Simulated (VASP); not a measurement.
# Fe (P6_3/mmc) in VASP: notebook

Fe is run at these levels: PBE; tasks: relaxation of cell and atoms, single point.

All numbers are computed with VASP 6.6.1; they aren't measurements. Logs are shortened: lines on timing, memory, paths and dates and some standing lists are left out, and cuts for length are marked.

### Step 1. The cell of the first run

It takes space group P6_3/mmc (No. 194, hexagonal). Conventional cell: a = 2.461 Å, b = 2.461 Å, c = 11.670 Å, α = 90.00°, β = 90.00°, γ = 120.00°. Fe (site symmetry -6m2) has 12 Fe at 2.41 to 2.46 Å within 3.2 Å. Within 3.2 Å of Fe (site symmetry 3m) lie 12 Fe at 2.41 to 2.46 Å.

This isn't the form of Fe at room conditions, which is bcc.

### Step 2. Relaxation of cell and atoms, PBE

INCAR

```
  ALGO = Fast
  EDIFF = 1E-6
  EDIFFG = -0.01
  ENCUT = 600
  GGA = PE
  IBRION = 2
  ISIF = 3
  ISMEAR = 0
  LASPH = True
  LCHARG = False
  LREAL = False
  LWAVE = False
  NELM = 80
  NSW = 65
  PREC = Accurate
  SIGMA = 0.1
```

KPOINTS

```
k-points
0
Gamma
  21 21 4
```

POSCAR

```
Fe
1.0
    2.4606269722      0.0000000000      0.0000000000
   -1.2303134861      2.1309654672      0.0000000000
    0.0000000000      0.0000000000     11.6697123933
Fe
6
Direct
    0.0000000000      0.0000000000      0.0000000000
    0.3333333333      0.6666666667      0.1666666667
    0.6666666667      0.3333333333      0.3333333333
    0.0000000000      0.0000000000      0.5000000000
    0.6666666667      0.3333333333      0.6666666667
    0.3333333333      0.6666666667      0.8333333333
```

Potentials or basis: VASP PAW PBE potentials, release 64 (Fe).

The run is started by

```sh
> cat potpaw_PBE.64/Fe/POTCAR > POTCAR
> mpirun -np 1 vasp_std > vasp.out
```

OUTCAR:

```text
EDIFF = 1E-6
   EDIFFG = -0.01
   ENCUT = 600
   GGA = PE
   IBRION = 2
   ISIF = 3
   ISMEAR = 0
   LASPH = True
   LREAL = False
   NELM = 80
   NSW = 65
   PREC = Accurate

 ion  position               nearest neighbor table
   1  0.000  0.000  0.000-   2 2.41   6 2.41   2 2.41   6 2.41   2 2.41   6 2.41
   2  0.333  0.667  0.167-   3 2.41   3 2.41   3 2.41   1 2.41   1 2.41   1 2.41
   3  0.667  0.333  0.333-   2 2.41   2 2.41   2 2.41   4 2.41   4 2.41   4 2.41
   4  0.000  0.000  0.500-   3 2.41   5 2.41   3 2.41   5 2.41   3 2.41   5 2.41
   5  0.667  0.333  0.667-   6 2.41   6 2.41   6 2.41   4 2.41   4 2.41   4 2.41
   6  0.333  0.667  0.833-   5 2.41   5 2.41   5 2.41   1 2.41   1 2.41   1 2.41

  LATTYP: Found a hexagonal cell.
 ALAT       =     2.4606269722
 C/A-ratio  =     4.7425768006

  Lattice vectors:

 A1 = (   2.4606269722,   0.0000000000,   0.0000000000)
 A2 = (  -1.2303134861,   2.1309654672,   0.0000000000)
 A3 = (   0.0000000000,   0.0000000000,  11.6697123933)

Analysis of symmetry for initial positions (statically):
=====================================================================
 Subroutine PRICEL returns:
 Original cell was already a primitive cell.

 Routine SETGRP: Setting up the symmetry group for a
 hexagonal supercell.

 Subroutine GETGRP returns: Found 24 space group operations
 (whereof 12 operations were pure point group operations)
 out of a pool of 24 trial point group operations.

The static configuration has the point symmetry D_3h.
 The point group associated with its full space group is D_6h.

Analysis of symmetry for dynamics (positions and initial velocities):
=====================================================================
 Subroutine PRICEL returns:
 Original cell was already a primitive cell.

 Routine SETGRP: Setting up the symmetry group for a
 hexagonal supercell.

 Subroutine GETGRP returns: Found 24 space group operations
 (whereof 12 operations were pure point group operations)
 out of a pool of 24 trial point group operations.

The dynamic configuration has the point symmetry D_3h.
 The point group associated with its full space group is D_6h.

 Subroutine INISYM returns: Found 24 space group operations
 (whereof 12 operations are pure point group operations),
 and found     1 'primitive' translations

----------------------------------------------------------------------------------------

                                     Primitive cell

  volume of cell :      61.1903

  direct lattice vectors                    reciprocal lattice vectors
     2.460626972  0.000000000  0.000000000     0.406400487  0.234635431  0.000000000
    -1.230313486  2.130965467  0.000000000     0.000000000  0.469270861  0.000000000
     0.000000000  0.000000000 11.669712393     0.000000000  0.000000000  0.085691915

  length of vectors
     2.460626972  2.460626972 11.669712393     0.469270861  0.469270861  0.085691915

  position of ions in fractional coordinates (direct lattice)
     0.000000000  0.000000000  0.000000000
     0.333333333  0.666666667  0.166666667
     0.666666667  0.333333333  0.333333333
     0.000000000  0.000000000  0.500000000
     0.666666667  0.333333333  0.666666667
     0.333333333  0.666666667  0.833333333

  ion indices of the primitive-cell ions
   primitive index   ion index
                 1           1
                 2           2
                 3           3
                 4           4
                 5           5
                 6           6

----------------------------------------------------------------------------------------

 KPOINTS: k-points

Automatic generation of k-mesh.
 Grid dimensions read from file:
 generate k-points for:   21   21    4

 Generating k-lattice:

  Cartesian coordinates                     Fractional coordinates (reciprocal lattice)
     0.019352404  0.011173116  0.000000000     0.047619048  0.000000000  0.000000000
     0.000000000  0.022346231  0.000000000     0.000000000  0.047619048  0.000000000
     0.000000000  0.000000000  0.021422979     0.000000000  0.000000000  0.250000000

  Length of vectors
     0.022346231  0.022346231  0.021422979

  Shift w.r.t. Gamma in fractional coordinates (k-lattice)
     0.000000000  0.000000000  0.000000000

 Subroutine IBZKPT returns following result:
 ===========================================

 Found    144 irreducible k-points:

 Following reciprocal coordinates:
            Coordinates               Weight
  0.000000  0.000000  0.000000      1.000000
  0.047619 -0.000000  0.000000      6.000000
  0.095238  0.000000  0.000000      6.000000
  0.142857  0.000000  0.000000      6.000000
  0.190476  0.000000  0.000000      6.000000
  0.238095 -0.000000  0.000000      6.000000
[... 16 lines left out ...]
  0.142857  0.095238  0.000000     12.000000
  0.190476  0.095238  0.000000     12.000000
 [... further k-points ...]
   k-points           NKPTS =    144   k-points in BZ     NKDIM =    144   number of bands    NBANDS=     28
   number of dos      NEDOS =    301   number of ions     NIONS =      6
   total plane-waves  NPLWV =  38400
   dimension x,y,z NGX =    20 NGY =   20 NGZ =   96
   dimension x,y,z NGXF=    40 NGYF=   40 NGZF=  192
   ions per type =               6
   NGX,Y,Z   is equivalent  to a cutoff of  13.51, 13.51, 13.68 a.u.
   NGXF,Y,Z  is equivalent  to a cutoff of  27.02, 27.02, 27.35 a.u.
 SYSTEM =  unknown system
   PREC   = accura    normal or accurate (medium, high low for compatibility)
   ISTART =      0    job   : 0-new  1-cont  2-samecut
   ICHARG =      2    charge: 1-file 2-atom 10-const
   ISPIN  =      1    spin polarized calculation?
   LNONCOLLINEAR =      F non collinear calculations
   LSORBIT =      F    spin-orbit coupling
   LASPH  =      T    aspherical Exc in radial PAW
   ENCUT  =  600.0 eV  44.10 Ry    6.64 a.u.   4.91  4.91 23.31*2*pi/ulx,y,z
   NELM   =     80;   NELMIN=  2; NELMDL= -5     # of ELM steps
   EDIFF  = 0.1E-05   stopping-criterion for ELM
   LREAL  =      F    real-space projection
   EDIFFG = -.1E-01   stopping-criterion for IOM
   NSW    =     65    number of steps for IOM
   IBRION =      2    ionic relax: 0-MD 1-quasi-New 2-CG
   NFREE  =      1    steps in history (QN), initial steepest desc. (CG)
   ISIF   =      3    stress and relaxation
   ISYM   =      2    0-nonsym 1-usesym 2-fastsym
   POTIM  = 0.5000    time-step for ionic-motion
   TEBEG  =    0.0;   TEEND  =   0.0 temperature during run
   PSTRESS=    0.0 pullay stress
   NELECT =      48.0000    total number of electrons
   NUPDOWN=      -1.0000    fix difference up-down
   EMIN   =  10.00;   EMAX   =-10.00  energy-range for DOS
   EFERMI =   0.00;   METHOD = LEGACY
   ISMEAR =     0;   SIGMA  =   0.10  broadening in eV -4-tet -1-fermi 0-gaus
   EFERMI_NEDOS =   21; number of points for ismear=-14 and -15
   IALGO  =     68    algorithm
   IMIX   =      4    mixing-type and parameters
     AMIX     =   0.40;   BMIX     =  1.00
     AMIX_MAG =   1.60;   BMIX_MAG =  1.00
  volume/ion in A,a.u.               =      10.20        68.82
  Fermi-wavevector in a.u.,A,eV,Ry     =   1.509829  2.853163 31.015623  2.279584
  Thomas-Fermi vector in A             =   2.620100
   LORBIT       =      0    0 simple, 1 ext, 2 COOP (PROOUT), +10 PAW based schemes
   GGA     = PE    functional components
   LHFCALC =     F    Hartree Fock is set to
   AEXX    =    0.0000 exact exchange contribution
   IVDW    =     0    specifies the selected vdW correction
   LEPSILON=     F    determine dielectric tensor
   LRPA    =     F    only Hartree local field effects (RPA)
 conjugate gradient relaxation of ions
 non-spin polarized calculation
 RMM-DIIS sequential band-by-band and
 Gauss-broadening in eV      SIGMA  =   0.10
  energy-cutoff  :      600.00
  volume of cell :       61.19
 maximum number of plane-waves:      2085
 NGX is ok and might be reduce to    20

--------------------------------------- Ionic step        1  -------------------------------------------

 number of electron      47.9999987 magnetization

 Free energy of the ion-electron system (eV)
  ---------------------------------------------------
  ext. energy  EPLUGINS =         0.00000000
  ---------------------------------------------------
  free energy    TOTEN  =       -48.54455886 eV

  energy without entropy =      -48.50181462  energy(sigma->0) =      -48.52318674

------------------------ aborting loop because EDIFF is reached ----------------------------------------

  FORCE on cell =-STRESS in cart. coord.  units (eV):
  Direction    XX          YY          ZZ          XY          YZ          ZX
  --------------------------------------------------------------------------------------
  -------------------------------------------------------------------------------------
  Total       -0.9497190     -0.9497190      2.8177728      0.0000000      0.0000000      0.0000000
  in kB      -24.8669993    -24.8669993     73.7792454      0.0000000      0.0000000      0.0000000
  external PRESSURE =       8.0150823 kB  Pullay stress =       0.0000000 kB
[... 101 lines left out ...]
  FREE ENERGIE OF THE ION-ELECTRON SYSTEM (eV)
  ---------------------------------------------------
  free  energy   TOTEN  =       -48.6082580758 eV

  energy  without entropy=      -48.5671888066  energy(sigma->0) =      -48.58772344

[... ionic steps 4 to 9 ...]

--------------------------------------- Ionic step       10  -------------------------------------------

 number of electron      48.0000006 magnetization

------------------------ aborting loop because EDIFF is reached ----------------------------------------

  FORCE on cell =-STRESS in cart. coord.  units (eV):
  Direction    XX          YY          ZZ          XY          YZ          ZX
  --------------------------------------------------------------------------------------
  -------------------------------------------------------------------------------------
  Total       -0.0309542     -0.0309542      0.0760809      0.0000000      0.0000000      0.0000000
  in kB       -0.8082772     -0.8082772      1.9866267      0.0000000      0.0000000      0.0000000
  external PRESSURE =       0.1233574 kB  Pullay stress =       0.0000000 kB
[... 65 lines left out ...]
  energy  without entropy=      -48.5777944686  energy(sigma->0) =      -48.59751732

--------------------------------------- Ionic step       12  -------------------------------------------

 number of electron      48.0000006 magnetization

 Free energy of the ion-electron system (eV)
  ---------------------------------------------------
  ext. energy  EPLUGINS =         0.00000000
  ---------------------------------------------------
  free energy    TOTEN  =       -48.61728467 eV

  energy without entropy =      -48.57788886  energy(sigma->0) =      -48.59758676

 E-fermi :   6.8672     XC(G=0): -13.7679

 val. band max:        6.8670265403   @ k =   0.2857   0.0000   0.5000
 cond. band min:       6.8689564054   @ k =   0.2857   0.1429   0.2500
 fundamental gap:      0.0019298651
 Fermi energy:         6.8671994803

 k-point     1 :       0.0000    0.0000    0.0000
  band No.  band energies     occupation
      1      -2.0298      2.00000
      2      -0.9587      2.00000
      3      -0.7909      2.00000
      4       1.4140      2.00000
      5       1.4575      2.00000
      6       1.9516      2.00000
[... 733 lines left out ...]
     27       6.7656      1.84909
     28       6.9657      0.16374

 [... further k-points ...]

------------------------ aborting loop because EDIFF is reached ----------------------------------------

  FORCE on cell =-STRESS in cart. coord.  units (eV):
  Direction    XX          YY          ZZ          XY          YZ          ZX
  --------------------------------------------------------------------------------------
  -------------------------------------------------------------------------------------
  Total       -0.0221417     -0.0221417     -0.0075176      0.0000000     -0.0000000      0.0000000
  in kB       -0.5780325     -0.5780325     -0.1962546      0.0000000     -0.0000000      0.0000000
  external PRESSURE =      -0.4507732 kB  Pullay stress =       0.0000000 kB
[... 21 lines left out ...]
  FREE ENERGIE OF THE ION-ELECTRON SYSTEM (eV)
  ---------------------------------------------------
  free  energy   TOTEN  =       -48.6172846650 eV

  energy  without entropy=      -48.5778888620  energy(sigma->0) =      -48.59758676

 reached required accuracy - stopping structural energy minimisation
```

Wall time 45 min (1 thread of AMD EPYC 9R45 (Zen 5), shared host); peak memory 0.34 GiB.

Results:

```
Free energy                           : -48.6173 eV
Relaxed volume                        : 10.23 Å³/atom
Relaxed cell                          : a = 2.447 Å, b = 2.447 Å, c = 11.840 Å, α = 90.00°, β = 90.00°, γ = 120.00°
Space group after relaxing (to 0.1 Å) : P6_3/mmc (No. 194)
Energy gained by relaxing             : 12.1 meV/atom
Ionic steps                           : 12
Pressure after relaxing               : 0.0 GPa
```

Step by step:
```tsv
step	energy change (eV)	largest force (eV/Å)	pressure (GPa)	volume (Å³)
1	0.0000	0.6044	0.80	61.19
2	-0.0600	0.1196	-1.37	61.62
3	-0.0637	0.1872	-1.14	61.56
4	-0.0691	0.0150	1.79	60.98
5	-0.0697	0.0590	1.02	61.12
6	-0.0708	0.0234	-0.51	61.46
7	-0.0717	0.0096	0.06	61.34
8	-0.0727	0.0151	0.02	61.35
9	-0.0726	0.0022	-0.20	61.41
10	-0.0727	0.0131	0.01	61.36
11	-0.0727	0.0114	-0.02	61.36
12	-0.0727	0.0001	-0.05	61.37
```

Final structure:
```
CELL_PARAMETERS angstrom
2.44654 0.00000 0.00000
-1.22327 2.11876 0.00000
0.00000 0.00000 11.83951
ATOMIC_POSITIONS crystal
Fe 0.00000 0.00000 0.00000
Fe 0.33333 0.66667 0.16333
Fe 0.66667 0.33333 0.33667
Fe 0.00000 0.00000 0.50000
Fe 0.66667 0.33333 0.66333
Fe 0.33333 0.66667 0.83667
```

Caveat: the highest band isn't always empty, so the run may have too few bands; the run has no spin polarisation. Spin polarisation is off, so any magnetic state and its effect on volume and gap are missing.

### Step 3. Single point, PBE

This run uses another cell than the first one: it holds 2 atoms, not 6.

INCAR

```
SYSTEM = Fe
ALGO = Fast ; EDIFF = 1E-6
ENCUT = 520 ; GGA = PE
ISIF = 2 ; ISMEAR = 0
LASPH = .TRUE. ; LCHARG = .FALSE.
LREAL = .FALSE. ; LWAVE = .FALSE.
NBANDS = 15 ; NELM = 80
PREC = Accurate ; SIGMA = 0.1
```

KPOINTS

```
k-points
0
G
  21 21 12
  0 0 0
```

POSCAR

```
Fe
1.0
    2.4606269722     -0.0000002952      0.0000000000
   -1.2303132305      2.1309656147      0.0000000000
    0.0000000000      0.0000000000      3.8899041311
Fe
2
Direct
    0.0000000000      0.0000000000      0.0000000000
    0.3333333333      0.6666666667      0.5000000000
```

Potentials or basis: VASP PAW PBE potentials, release 64 (Fe).

The run is started by

```sh
> cat potpaw_PBE.64/Fe/POTCAR > POTCAR
> mpirun -np 1 vasp_std > vasp.out
```

Run time: 68 s. Hardware: 1 thread of Intel Xeon Platinum 8488C (Sapphire Rapids), shared host; peak memory 0.2 GiB.

It converged, with:

```
Free energy            : -16.3130 eV
Pressure               : -0.5 GPa
Band gap on the k mesh : zero (bands 8 and 9 overlap by 1.87 eV)
```

Stress tensor (GPa, compression positive):
```
-0.42  0.00  0.00
 0.00 -0.42  0.00
 0.00  0.00 -0.59
```

Levels at points of the mesh, in eV from the Fermi level:
```tsv
k point	band 6	band 7	band 8	band 9	band 10	band 11
(0.00, 0.00, 0.00)	-1.18	-1.18	-0.84	-0.84	0.55	0.71
(0.00, 0.00, 0.50)	-1.76	-1.76	-1.76	0.32	0.32	0.32
```

Caveat: the run has no spin polarisation.

Refining the calculation:

The output of one of the VASP runs behind these results (Fe, PBE, 21×21×4 mesh) holds a warning:

```
Your highest band is occupied at some k-points! Unless you are
performing a calculation for an insulator or semiconductor, without
unoccupied bands, you have included TOO FEW BANDS!! Please increase
the parameter NBANDS in file INCAR to ensure that the highest band
is unoccupied at all k-points. It is always recommended to include
a few unoccupied bands to accelerate the convergence of
molecular-dynamics runs (even for insulators or semiconductors),
since the presence of unoccupied bands improves wavefunction
prediction and helps to suppress 'band-crossings'.
```

With 28 bands the highest one wasn't always empty. A run without an empty band can't tell whether further states should be occupied, and if they should, its results are off.

The run was repeated with this line in the INCAR, all else as before:

```
NBANDS = 40
```

The warning no longer appears.

|  | first run | second run |
| --- | --- | --- |
| energy per atom, σ → 0 (eV) | -8.0996 | -8.0996 |
| relaxed volume per atom (Å³) | 10.23 | 10.23 |
| relaxed length of the first cell vector (Å) | 2.447 | 2.447 |
| relaxed length of the third cell vector (Å) | 11.840 | 11.840 |

Here the values hardly move, which could only be known by checking.

Both runs used VASP 6.6.1, the later one in a build with local bug fixes. The second took 56 min on one core of an Intel Xeon Platinum 8375C, on a shared host.
